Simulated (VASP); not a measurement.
# VASP on FeC2S2N2: levels and jobs varied

How do the results for FeC2S2N2 move with the method? The steps: reference run, self-consistent run (r2SCAN + rVV10, through ASE) and relaxing cell and atoms (PBE + TS + U, through ASE), changed input. The start is a cell from a database of measured crystal structures.

Method: PBE, spin-polarised from a ferromagnetic start (one magnetic atom a cell); plane waves and PAW (Fe, S, N, C), in the first sound run; inputs show where later runs differ, in VASP 6.6.1.

### Step 1. The starting structure

Symmetry: C2/m, No. 12, monoclinic system. The conventional cell has a = 10.630 Å, b = 3.742 Å, c = 6.168 Å, α = 90.00°, β = 105.04°, γ = 90.00°. Nearest to Fe lie 2 N at 2.06 Å and 4 S at 2.57 Å. Nearest to S lie 1 C at 1.67 Å and 2 Fe at 2.57 Å. Nearest to N lie 1 C at 1.18 Å and 1 Fe at 2.06 Å. Nearest to C lie 1 N at 1.18 Å and 1 S at 1.67 Å. Farther neighbours and most contacts between anions are not listed.

### Step 2. Reference run

A single point writes out density, ELF and potential. PBE, the usual starting point, adds the gradient of the density.

Contents of INCAR:

```
SYSTEM = FeC2S2N2
PREC = Accurate
ENCUT = 520
EDIFF = 1E-06
NELM = 100
ISMEAR = -1
SIGMA = 0.05
LREAL = .FALSE.
ALGO = Normal
GGA = PE
NBANDS = 29
ISPIN = 2
MAGMOM = 3 0 0 0 0 0 0
LMAXMIX = 4
LORBIT = 11
LWAVE = .FALSE.
LCHARG = .TRUE.
ISIF = 2
LELF = .TRUE.
LVHAR = .TRUE.
```

Contents of POSCAR:

```
FeC2S2N2
1.0
    5.3150000000     -1.8710000000      0.0000000000
    5.3150000000      1.8710000000      0.0000000000
   -1.6003469016      0.0000000000      5.9567704165
Fe S N C
1 2 2 2
Direct
    0.0000000000      0.0000000000      0.0000000000
    0.3897000000      0.3897000000      0.7332000000
    0.6103000000      0.6103000000      0.2668000000
    0.1403700000      0.1403700000      0.8234200000
    0.8596300000      0.8596300000      0.1765800000
    0.2413900000      0.2413900000      0.7780000000
    0.7586100000      0.7586100000      0.2220000000
```

Contents of KPOINTS:

```
Automatic mesh
0
Gamma
8 8 5
0 0 0
```

The projector-augmented-wave data sets are Fe, S, N and C (PBE family, release 64).

Started as:

```console
> mpirun -np 2 vasp_std
```

Numbers of over 12 decimals in the logs are rounded to 6 here.

What it wrote:

```text
[banner, memory and clock lines left out]
running    2 mpi-ranks, on    1 nodes
 distrk:  each k-point on    2 cores,    1 groups
 distr:  one band on    1 cores,    2 groups

 POSCAR found type information on POSCAR FeS N C
 POSCAR found :  4 types and       7 ions
 LDA part: xc-table for (Slater+PW92), standard interpolation
|                                                                             |
|           W    W    AA    RRRRR   N    N  II  N    N   GGGG   !!!           |
|           W    W   A  A   R    R  NN   N  II  NN   N  G    G  !!!           |
|           W    W  A    A  R    R  N N  N  II  N N  N  G       !!!           |
|           W WW W  AAAAAA  RRRRR   N  N N  II  N  N N  G  GGG   !            |
|           WW  WW  A    A  R   R   N   NN  II  N   NN  G    G                |
|           W    W  A    A  R    R  N    N  II  N    N   GGGG   !!!           |
|                                                                             |
|     The number of bands has been changed from the values supplied in [...]  |
|     The orbitals not found in the WAVECAR file will be initialized with     |
|     random numbers, which is usually adequate. For correlated               |
|     calculations, however, you should redo the groundstate calculation.     |
|     I found NBANDS = 29. Now, NBANDS = 30.                                  |
|                                                                             |

 POSCAR, INCAR and KPOINTS ok, starting setup
 FFT: planning ... GRIDC
 FFT: planning ... GRID_SOFT
 FFT: planning ... GRID
 WAVECAR not read
 entering main loop
       N       E                     dE             d eps       ncg     rms          rms(c)
DAV:   1     0.283761986298E+03    0.28376E+03   -0.16529E+04 11176   0.115E+03
DAV:   2    -0.200480034408E+02   -0.30381E+03   -0.28485E+03 12378   0.279E+02
DAV:   3    -0.557967799477E+02   -0.35749E+02   -0.34705E+02 14596   0.109E+02
DAV:   4    -0.570894001926E+02   -0.12926E+01   -0.12745E+01 13144   0.236E+01
DAV:   5    -0.571371619598E+02   -0.47762E-01   -0.47713E-01 14992   0.429E+00    0.287E+01
DAV:   6    -0.738543181429E+02   -0.16717E+02   -0.19104E+02 14948   0.106E+02    0.682E+01
DAV:   7    -0.499685814802E+02    0.23886E+02   -0.31662E+01 13766   0.100E+02    0.111E+01
DAV:   8    -0.498567342712E+02    0.11185E+00   -0.62087E+00 17088   0.263E+01    0.964E+00
DAV:   9    -0.500242822174E+02   -0.16755E+00   -0.73882E-01 15766   0.734E+00    0.712E+00
DAV:  10    -0.499880430808E+02    0.36239E-01   -0.52597E-01 17120   0.793E+00    0.410E+00
DAV:  11    -0.500110575752E+02   -0.23014E-01   -0.13291E-01 17166   0.332E+00    0.198E+00
DAV:  12    -0.500195850734E+02   -0.85275E-02   -0.42422E-02 17482   0.170E+00    0.103E+00
DAV:  13    -0.500194805691E+02    0.10450E-03   -0.84572E-03 15566   0.907E-01    0.692E-01
DAV:  14    -0.500182201223E+02    0.12604E-02   -0.48573E-03 17036   0.721E-01    0.401E-01
DAV:  15    -0.500185323060E+02   -0.31218E-03   -0.39468E-03 16004   0.426E-01    0.239E-01
DAV:  16    -0.500188615960E+02   -0.32929E-03   -0.10156E-03 16974   0.234E-01    0.187E-01
DAV:  17    -0.500188218361E+02    0.39760E-04   -0.48787E-04 16462   0.226E-01    0.143E-01
DAV:  18    -0.500188118994E+02    0.99368E-05   -0.41731E-04 17246   0.192E-01    0.807E-02
DAV:  19    -0.500188312683E+02   -0.19369E-04   -0.79695E-05 16190   0.602E-02    0.427E-02
DAV:  20    -0.500188347735E+02   -0.35052E-05   -0.18885E-05 16724   0.290E-02    0.234E-02
DAV:  21    -0.500188366578E+02   -0.18843E-05   -0.79200E-06 11240   0.275E-02    0.123E-02
DAV:  22    -0.500188379971E+02   -0.13393E-05   -0.68528E-06  9580   0.167E-02    0.828E-03
DAV:  23    -0.500188387968E+02   -0.79974E-06   -0.52166E-06  8944   0.136E-02
   1 F= -.50018839E+02 E0= -.50007745E+02  d E =-.221873E-01  mag=     3.9999
```

Run time: 12 min. Hardware: 2 MPI ranks of AMD EPYC 7R43, shared host; peak memory 0.84 GiB; 25 min of CPU time.

Lines that name or quote the potential files are left out of all logs, and their timing lines are given in words.

From OUTCAR (step 2):

```text
ion  position               nearest neighbor table
   1  0.000  0.000  0.000-   4 2.06   5 2.06   3 2.57   3 2.57   2 2.57   2 2.57
   2  0.390  0.390  0.733-   6 1.67   1 2.57   1 2.57
   3  0.610  0.610  0.267-   7 1.67   1 2.57   1 2.57
   4  0.140  0.140  0.823-   6 1.18   1 2.06
   5  0.860  0.860  0.177-   7 1.18   1 2.06
   6  0.241  0.241  0.778-   4 1.18   2 1.67
   7  0.759  0.759  0.222-   5 1.18   3 1.67

  LATTYP: Found a base centered monoclinic cell.
 ALAT       =    10.6300000000
 B/A-ratio  =     0.3520225776
 C/A-ratio  =     0.5802445908
 COS(beta)  =    -0.2594596144

 Subroutine GETGRP returns: Found  4 space group operations
 (whereof  4 operations were pure point group operations)

The static configuration has the point symmetry C_2h.

 Found     93 irreducible k-points:

   k-points           NKPTS =     93   k-points in BZ     NKDIM =     93   number of bands    NBANDS=     30

   dimension x,y,z NGX =    42 NGY =   42 NGZ =   48
   dimension x,y,z NGXF=    84 NGYF=   84 NGZF=   96

   ENCUT  =  520.0 eV  38.22 Ry    6.18 a.u.  10.48 10.48 11.47*2*pi/ulx,y,z

   NELECT =      38.0000    total number of electrons

 k-points in reciprocal lattice and weights: Automatic mesh
   0.00000000  0.00000000  0.00000000       0.003
   0.12500000  0.00000000 -0.00000000       0.013
   0.25000000  0.00000000 -0.00000000       0.013
   0.37500000  0.00000000  0.00000000       0.013
   0.50000000  0.00000000 -0.00000000       0.006
   0.12500000  0.12500000 -0.00000000       0.006
   0.25000000  0.12500000 -0.00000000       0.013
   0.37500000  0.12500000 -0.00000000       0.013
   0.50000000  0.12500000 -0.00000000       0.013
[...]
-0.12500000 -0.25000000  0.40000000       0.013
  -0.12500000 -0.12500000  0.40000000       0.006

 average (electrostatic) potential at core
       1 -47.8515       2 -89.9832       3 -89.9832       4 -67.1390       5 -67.1390
       6 -54.0702       7 -54.0702

 E-fermi :   2.2024

 spin component 1
 k-point     1 :       0.0000    0.0000    0.0000
  band No.  band energies     occupation
    ...
     17      -0.3501      1.00000
     18      -0.1939      1.00000
     19      -0.0589      1.00000
     20       1.6120      0.99999
     21       1.6530      0.99998
     22       4.8404      0.00000
     23       5.1915      0.00000
     24       5.9381      0.00000
     25       6.6343      0.00000
     26       6.8183      0.00000
    ...

 k-point     2 :       0.1250    0.0000   -0.0000
  band No.  band energies     occupation
    ...
     17      -0.4819      1.00000
     18      -0.1515      1.00000
     19       0.1893      1.00000
     20       1.4807      1.00000
     21       1.6443      0.99999
     22       4.9890      0.00000
     23       5.3240      0.00000
     24       5.9936      0.00000
     25       6.6310      0.00000
     26       6.7864      0.00000
    ...

 k-point     3 :       0.2500    0.0000   -0.0000
  band No.  band energies     occupation
    ...
     17      -0.6334      1.00000
     18      -0.2615      1.00000
     19       0.3389      1.00000
     20       1.2598      1.00000
     21       1.5989      0.99999
     22       5.2997      0.00000
     23       5.4836      0.00000
     24       5.9110      0.00000
     25       6.2811      0.00000
     26       6.9031      0.00000
    ...

 k-point     4 :       0.3750    0.0000    0.0000
  band No.  band energies     occupation
    ...
     17      -0.7346      1.00000
     18      -0.4103      1.00000
     19       0.1130      1.00000
     20       1.1760      1.00000
     21       1.5531      1.00000
     22       5.4004      0.00000
     23       5.4633      0.00000
     24       5.7365      0.00000
     25       6.1439      0.00000
     26       7.1417      0.00000
    ...

 k-point     5 :       0.5000    0.0000   -0.0000
  band No.  band energies     occupation
    ...
     17      -0.7367      1.00000
     18      -0.3591      1.00000
     19      -0.2802      1.00000
     20       1.1323      1.00000
     21       1.5774      1.00000
     22       5.3224      0.00000
     23       5.3620      0.00000
     24       5.7851      0.00000
     25       6.1736      0.00000
     26       7.2168      0.00000
    ...

 k-point     6 :       0.1250    0.1250   -0.0000
  band No.  band energies     occupation
    ...
     17      -0.5595      1.00000
     18       0.1311      1.00000
     19       0.1573      1.00000
     20       1.5500      1.00000
     21       1.6326      0.99999
     22       4.8916      0.00000
     23       5.2323      0.00000
     24       6.1507      0.00000
     25       6.5672      0.00000
     26       6.8963      0.00000
    ...

  Total       -2.9664545      0.3297411      0.5373501      0.0000000      0.0000000      1.3753803
  in kB      -40.1171762      4.4592904      7.2669132      0.0000000      0.0000000     18.6001076
  external PRESSURE =      -9.4636575 kB  Pullay stress =       0.0000000 kB

  energy-cutoff  :      520.00
  volume of cell :      118.47
      direct lattice vectors                 reciprocal lattice vectors
     5.315000000 -1.871000000  0.000000000     0.094073377 -0.267236772  0.025273769
     5.315000000  1.871000000  0.000000000     0.094073377  0.267236772  0.025273769
    -1.600346902  0.000000000  5.956770417     0.000000000  0.000000000  0.167876203

 POSITION                                       TOTAL-FORCE (eV/Angst)
 -----------------------------------------------------------------------------------
      0.00000      0.00000      0.00000         0.000000      0.000000      0.000000
      2.96914      0.00000      4.36750        -0.895250     -0.000000      0.029270
      6.06052      0.00000      1.58927         0.895250     -0.000000     -0.029270
      0.17438      0.00000      4.90492        -0.434248     -0.000000      0.185046
      8.85528      0.00000      1.05185         0.434248     -0.000000     -0.185046
      1.32091      0.00000      4.63437         0.878304     -0.000000      0.050911
      7.70875      0.00000      1.32240        -0.878304     -0.000000     -0.050911
 -----------------------------------------------------------------------------------
    total drift:                               -0.000000     -0.000000     -0.000000

  FREE ENERGIE OF THE ION-ELECTRON SYSTEM (eV)
  ---------------------------------------------------
  free  energy   TOTEN  =       -50.0188387968 eV

  energy  without entropy=      -49.9966515190  energy(sigma->0) =      -50.00774516

 total charge
# of ion       s       p       d       tot
------------------------------------------
    1        0.306   0.368   6.035   6.709
    2        1.348   2.373   0.000   3.721
    3        1.348   2.373   0.000   3.721
    4        1.293   2.575   0.000   3.868
    5        1.293   2.575   0.000   3.868
    6        0.915   1.718   0.000   2.632
    7        0.915   1.718   0.000   2.632
--------------------------------------------------
tot          7.417  13.699   6.035  27.151

 magnetization (x)
# of ion       s       p       d       tot
------------------------------------------
    1        0.020   0.018   3.399   3.437
    2        0.011   0.093   0.000   0.104
    3        0.011   0.093   0.000   0.104
    4        0.011   0.051   0.000   0.062
    5        0.011   0.051   0.000   0.062
    6        0.002   0.001   0.000   0.003
    7        0.002   0.001   0.000   0.003
--------------------------------------------------
tot          0.068   0.308   3.399   3.774

[... 6 further parts left out ...]
```

The cell holds one magnetic atom, so no antiferromagnetic order fits into it. With spin, VASP writes an ELF for each channel. LASPH is off, so gradient terms of the non-spherical density inside the spheres are left out; for open d or f shells this can shift gaps and moments.

This step gave:

```yaml
scf_cycles: 23
electrons: 38
bands: 30
irreducible_k_points: 93
symmetry_operations: 4
free_energy_toten: -50.0188 eV
energy_at_zero_smearing: -50.0077 eV
fermi_energy: 2.202 eV
pressure: -0.9464 GPa
moment_of_the_cell_from_the_last_line_of_the_log: 4.000 μB
metallic: yes
```

Spin moment in the PAW sphere by atom:

| atom | spin moment in the PAW sphere (μB) |
| --- | --- |
| Fe1 | 3.44 |
| S2 | 0.10 |
| S3 | 0.10 |
| N4 | 0.06 |
| N5 | 0.06 |
| C6 | 0.00 |
| C7 | 0.00 |

Force by atom:

| atom | x (eV/Å) | y (eV/Å) | z (eV/Å) | size |
| --- | --- | --- | --- | --- |
| Fe1 | 0.000 | 0.000 | 0.000 | 0.000 |
| S2 | -0.895 | 0.000 | 0.029 | 0.896 |
| S3 | 0.895 | 0.000 | -0.029 | 0.896 |
| N4 | -0.434 | 0.000 | 0.185 | 0.472 |
| N5 | 0.434 | 0.000 | -0.185 | 0.472 |
| C6 | 0.878 | 0.000 | 0.051 | 0.880 |
| C7 | -0.878 | 0.000 | -0.051 | 0.880 |

Spin density in the ac plane of the conventional cell at fractional y = 0.000, with atoms of Fe and S and N and C within 0.2 Å of it.

Ten even steps from '0' (0.0 e/Å³) to '9' (4.7 e/Å³), each cell a mean:
```
730000000000000000000000000027
200000000000000000000000000012
000000000000000000000000000000
000000000000000000000000000000
000000000000000000000000000000
000000000000000000000000000000
000000000000000000000000000000
000000000000000000000000000000
000000000000000000000000000000
000000000000000000000000000000
000000000000000000000000000000
000000000000000000000000000000
000000000000000000000000000000
000000000000000000000000000000
100000000000000000000000000000
530000000000000000000000000003
951000000000000000000000000027
```
Columns run along a (10.6 Å), rows up along c (6.2 Å), edges of the conventional cell, whose origin can differ from the input's. Atoms in or near the plane, at fractional coordinates: Fe at (0.00, 0.00), S at (0.39, 0.73), S at (0.61, 0.27), N at (0.14, 0.82), N at (0.86, 0.18), C at (0.24, 0.78), C at (0.76, 0.22).

ELF of up spins in the ac plane of the conventional cell at fractional y = 0.000, with atoms of Fe and S and N and C within 0.2 Å of it. It is the smooth field of the valence electrons, not physical close to the nuclei.

Ten even steps from '_' (0.00) to '@' (0.92), each cell a mean:
```
____..==####****==--::--++++--..______________..::::....____
__..==%%####%%##****++**%%%%##--____________________........
..--%%##--**%%++++%%####%%@@%%++..__________________........
..++@@##++##**..**@@##==**%%%%==..____________________......
..**%%%%%%%%++==%%%%++--++%%##==____________________________
..==##################%%@@@@##::____________________________
__::----====++++++##@@@@@@@@**..____________________________
__________....::==##@@@@@@##::____..--==--..________________
________________::++####++::____::**%%%%##==..______________
__________________......______::**@@@@@@%%**----::::::....__
______________________________==%%@@@@@@%%##********++++==..
____________________________..**%%%%**++##%%##**##%%##%%##--
____________________________::**%%##--==%%%%==--##%%##@@%%--
........____________________--##@@%%****%%##::==%%====@@##::
........____________________::**@@@@%%######**%%%%++##%%==..
____......__________________..==**##**====++**##%%%%%%++..__
____....--==--::..______....__..::--::....::--++****==::____
```
Columns run along a (10.6 Å), rows up along c (6.2 Å), edges of the conventional cell, whose origin can differ from the input's. Atoms in or near the plane, at fractional coordinates: Fe at (0.00, 0.00), S at (0.39, 0.73), S at (0.61, 0.27), N at (0.14, 0.82), N at (0.86, 0.18), C at (0.24, 0.78), C at (0.76, 0.22).

Electrostatic potential energy in the ac plane of the conventional cell at fractional y = 0.000, with atoms of Fe and S and N and C within 0.2 Å of it. With pseudopotentials it is smooth inside the atoms' cores, unlike the true potential.

Ten even steps from '0' (-65 eV) to '9' (5 eV), each cell a mean:
```
567888999999999999999999999865
678634777898889999999999999876
887332433774258999999999999988
997222373620017999999999999999
998666334600017999999999999999
999998778610158999999999999999
999999999865789999999999999999
999999999999999999999999999999
999999999999999999999999999999
999999999999999999888999999999
999999999999999986336888999999
999999999999999961003754688999
999999999999999840004544343699
889999999999999850027444223499
778999999999999986688645423687
567899999999999999999888767876
457899999999999999999999999865
```
Columns run along a (10.6 Å; values clipped at the 3rd and 97th percentile), rows up along c (6.2 Å), edges of the conventional cell, whose origin can differ from the input's. Atoms in or near the plane, at fractional coordinates: Fe at (0.00, 0.00), S at (0.39, 0.73), S at (0.61, 0.27), N at (0.14, 0.82), N at (0.86, 0.18), C at (0.24, 0.78), C at (0.76, 0.22).

The pressure is -0.95 GPa and the largest force 0.896 eV/Å, so the cell is not at a minimum at these settings.

### Going back: LASPH was left off

The input of the run in step 2 doesn't set LASPH, which is off by default. Inside the PAW spheres, exchange and correlation then miss part of what the density's non-spherical shape contributes. That usually matters most for d and f shells, such as those of Fe, and VASP doesn't warn of it.

The rerun turns LASPH on. Its thresholds are tighter too, and the first input is also run with tightened thresholds, to tell their effect from the setting's. Changes to INCAR:

```diff
-EDIFF = 1E-06
+EDIFF = 1E-08
-NELM = 100
+NELM = 300
+LASPH = .TRUE.
```

VASP rounds the bands to 32 for these ranks. Started by `mpirun -np 4 vasp_std`, it ends with:

```text
DAV:  25    -0.500451772873E+02   -0.93823E-08   -0.30828E-07 16632   0.335E-03    0.717E-04
DAV:  26    -0.500451772898E+02   -0.24775E-08   -0.11758E-07 12992   0.186E-03    0.518E-04
DAV:  27    -0.500451772933E+02   -0.35029E-08   -0.32502E-08  8264   0.980E-04
   1 F= -.50045177E+02 E0= -.50033401E+02  d E =-.235532E-01  mag=     4.0000
```

Before and after:

| run | LASPH | pressure (GPa) | moment of the cell (μB) | largest atomic moment (μB) | largest force (eV/Å) | wall time |
| --- | --- | --- | --- | --- | --- | --- |
| first run | off | -0.95 | 4.000 | 3.437 | 0.896 | 12 min |
| tighter thresholds | off | -0.94 | 4.000 | 3.437 | 0.895 | 7.2 min |
| rerun | on | -0.98 | 4.000 | 3.436 | 0.883 | 6.6 min |

The first run was on 2 MPI ranks of AMD EPYC 7R43 (Zen 3), shared host. The new runs used another build of VASP 6.6.1, on 4 MPI ranks of AMD EPYC (Zen 4) in a virtual machine, shared host.

Single force components change by up to 0.036 eV/Å. The new values replace the first ones. The other numbers above are still those of the first settings.

(Part 1 of 3 ends here.)

[Lines on the potential files, build, host, timing and source positions are cut from VASP's logs without a mark.]

[Logs are printed without paths, hosts, clocks, repeated set-up lines and the standing remarks that a program may print on its own settings, such as how far it seeks lower states.]

[Hosts, paths, dates, database ids (printed as entryN), source tags and the programs' standing remarks are cut or masked in the printed files.]

[In band tables of VASP the shares of atoms and orbitals are scaled to a sum of 1 inside the atoms' spheres.]
